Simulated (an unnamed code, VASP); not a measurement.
**One calculation of Te, two programs**

The input INCAR:

```
PREC = Accurate
ENCUT = 600
EDIFF = 1E-6
ISMEAR = -1
SIGMA = 0.1
LREAL = False
LASPH = True
NELM = 60
ALGO = Normal
ISIF = 3
LWAVE = False
LCHARG = False
GGA = PS
IBRION = 2
NSW = 80
EDIFFG = -0.01
```

File KPOINTS:

```
regular mesh
0
Gamma
  4 4 4
```

POSCAR

```
Te
1.0
    6.1330711348      0.0000000000      0.0000000000
    0.0000000000      6.1330711348      0.0000000000
    0.0000000000      0.0000000000      6.1330711348
Te
8
Direct
    0.0000000000      0.0000000000      0.0000000000
    0.5000000000      0.5000000000      0.5000000000
    0.2500000000      0.0000000000      0.5000000000
    0.7500000000      0.0000000000      0.5000000000
    0.5000000000      0.2500000000      0.0000000000
    0.5000000000      0.7500000000      0.0000000000
    0.0000000000      0.5000000000      0.2500000000
    0.0000000000      0.5000000000      0.7500000000
```

Input for the unnamed code:

```yaml
crystal:
  lattice:
    - [6.1330711348, 0.0, 0.0]
    - [0.0, 6.1330711348, 0.0]
    - [0.0, 0.0, 6.1330711348]
  atoms:
    - { symbol: Te, position: [0.0, 0.0, 0.0] }
    - { symbol: Te, position: [0.5, 0.5, 0.5] }
    - { symbol: Te, position: [0.25, 0.0, 0.5] }
    - { symbol: Te, position: [0.75, 0.0, 0.5] }
    - { symbol: Te, position: [0.5, 0.25, 0.0] }
    - { symbol: Te, position: [0.5, 0.75, 0.0] }
    - { symbol: Te, position: [0.0, 0.5, 0.25] }
    - { symbol: Te, position: [0.0, 0.5, 0.75] }
hamiltonian:
  xc: pbesol
  pseudopotentials:
    kind: paw
    paw:
      Te: "pseudopotentials/Te.paw"
basis:
  ecutwfc: 420
  fft_grid_basis: typed
kpoints:
  mp_grid: { grid: [4, 4, 4], shift: [0, 0, 0] }
magnetization:
  spin_polarized: false
scf:
  occupations: { method: fermi_dirac, width: 0.1 }
relax:
  max_steps: 60
  f_tol: 0.01
  cell: {}
```

Alike in both runs: task relaxation of cell and atoms; functional PBEsol; k mesh 4 × 4 × 4; occupations fermi-dirac, width 0.1 eV; no spin polarisation.

```csv
,VASP,unnamed code
version,VASP 6.6.1,unnamed code
potentials or method,"VASP PAW PBE potentials, release 64 (Te), cutoff 600 eV","plane waves (420 eV) with PAW, scalar-relativistic"
valence electrons in the cell,48,128
```

VASP gave:

- relaxed volume (Å³/atom): 27.63
- relaxed cell length with the largest relative difference (Å): 6.046

Q: Which values does the unnamed code return?

A: Relaxed volume (Å³/atom): 27.60; relaxed cell length with the largest relative difference (Å): 6.044.

VASP's potentials were made for PBE, not for PBEsol, and the unnamed code warns of the same on its side. VASP's potentials hold 48 valence electrons a cell and the unnamed code's 128, so a difference there can come from the potentials and not from the codes.

Neither program's run includes spin-orbit coupling. Noted on VASP's run: too few bands were computed for a metal, which may touch its energy and stress.

Time and hardware:

- unnamed code: 12 s of wall time on 4 threads of an Arm Neoverse V1, started by `dft run input.yaml --threads 4 --pin off --max-ram 8192MiB --backend cpu --events-out ev --progress --plain --runs-dir out`.

Each time is that of a single run on a host shared with other jobs, which can slow it. The unnamed code's time covers its whole relaxation, of 5 steps. The unnamed code was a development build. These times show the scale of the cost.

Checking the settings:

The output of the VASP run above holds a warning:

```
Your highest band is occupied at some k-points! Unless you are
performing a calculation for an insulator or semiconductor, without
unoccupied bands, you have included TOO FEW BANDS!! Please increase
the parameter NBANDS in file INCAR to ensure that the highest band
is unoccupied at all k-points. It is always recommended to include
a few unoccupied bands to accelerate the convergence of
molecular-dynamics runs (even for insulators or semiconductors),
since the presence of unoccupied bands improves wavefunction
prediction and helps to suppress 'band-crossings'.
```

With 29 bands the highest one wasn't always empty. A run without an empty band can't tell whether further states should be occupied, and if they should, its results are off.

The run was repeated with this line in the INCAR, all else as before:

```
NBANDS = 41
```

The warning no longer appears.

|  | first run | second run |
| --- | --- | --- |
| energy per atom, σ → 0 (eV) | -3.1262 | -3.1309 |
| relaxed volume per atom (Å³) | 27.63 | 27.60 |
| relaxed length of the first cell vector (Å) | 6.046 | 6.044 |

With the change the energy per atom falls by 0.0047 eV. As far as this setting goes, the second run's values are the better ones. The other settings and the input cell are as before, and weren't tested.

Both runs used VASP 6.6.1, the later one in a build with local bug fixes that don't change this comparison.
